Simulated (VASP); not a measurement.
Runs of VASP 6.6.1 on B5W. The structure is that of space group P4/mmm (No. 123), or close to it. The cells are those of the table. 

```tsv
task	cell	k mesh	cutoff (eV)	gap on the mesh (eV)	pressure (GPa)	relaxed volume (Å³/atom)	largest force (eV/Å)
relaxation of cell and atoms	relaxed from a = 2.951, b = 2.951, c = 6.008 Å, 6 atoms	12 × 12 × 6	600	-	0.0	8.71	-
relaxation of cell and atoms	relaxed from a = 4.012, b = 4.012, c = 4.200 Å, 6 atoms	4 × 4 × 4	600	-	0.1	(b)	0.03
single point	a = 4.012, b = 4.012, c = 4.200 Å, 6 atoms	4 × 4 × 4	520	none	-4.0	-	1.22
single point	a = 2.951, b = 2.951, c = 6.008 Å, 6 atoms	6 × 6 × 4	520	none	0.1	-	(a)
relaxation of cell and atoms	relaxed from a = 2.957, b = 2.957, c = 6.021 Å, 6 atoms	6 × 6 × 4	600	-	-0.4	8.74	0.03
```

Alike in all rows: level PBE; potentials or basis VASP PAW PBE potentials, release 64 (B, W_sv); no spin polarisation; smearing gaussian 0.1 eV.

Question: Fill in the values left out.

Answer: (a) 0.02; (b) 8.77.

Caveats: some runs use coarse meshes; spin-orbit coupling is left out, which moves the levels of the heavy elements; the bands computed are all filled at some k points, so no gap is given (some runs); the volume moved by over 15 % at a fixed basis, so the end points are rough (some runs); forces of over 1 eV/Å act on the atoms, so gaps and moduli don't describe the material at rest (some runs).

A k mesh can miss the band edges, and the runs leave out spin-orbit coupling on W.

A gap of «none» marks levels without a gap at the run's occupations.

Wall time of the runs with 6 atoms in the input: PBE single point (2 runs), 17 to 19 s each; PBE cell relaxation (3 runs), 28 s to 2.9 min each. They ran on one MPI rank of Intel Xeon 6975P-C (Granite Rapids). Launch command: `mpirun -np 1 vasp_std > vasp.out`. This isn't a like-for-like benchmark. The hosts were shared with other jobs, which can slow a run.

A second look at the settings:

There is a warning in the output of some of the VASP runs behind these results:

```
Your highest band is occupied at some k-points! Unless you are
performing a calculation for an insulator or semiconductor, without
unoccupied bands, you have included TOO FEW BANDS!! Please increase
the parameter NBANDS in file INCAR to ensure that the highest band
is unoccupied at all k-points. It is always recommended to include
a few unoccupied bands to accelerate the convergence of
molecular-dynamics runs (even for insulators or semiconductors),
since the presence of unoccupied bands improves wavefunction
prediction and helps to suppress 'band-crossings'.
```

With so few bands the highest one wasn't always empty. A run without an empty band can't tell whether further states should be occupied, and if they should, its results are off.

The runs in the next table were repeated with the change shown and all else as before. The warning no longer appears. No other runs are compared here.

| run | change | quantity | first run | second run |
| --- | --- | --- | --- | --- |
| B5W, PBE, 6×6×4 mesh | NBANDS default → 26 | relaxed volume per atom (Å³) | 8.74 | 8.74 |
| B5W, PBE, 4×4×4 mesh | NBANDS default → 26 | relaxed volume per atom (Å³) | 8.77 | 8.77 |

The values in the table hardly move, which could only be known by checking.

All runs used VASP 6.6.1, the later ones in a build with local bug fixes. The second runs took 47 s to 134 s each on one core of an Intel Xeon, on a shared host.
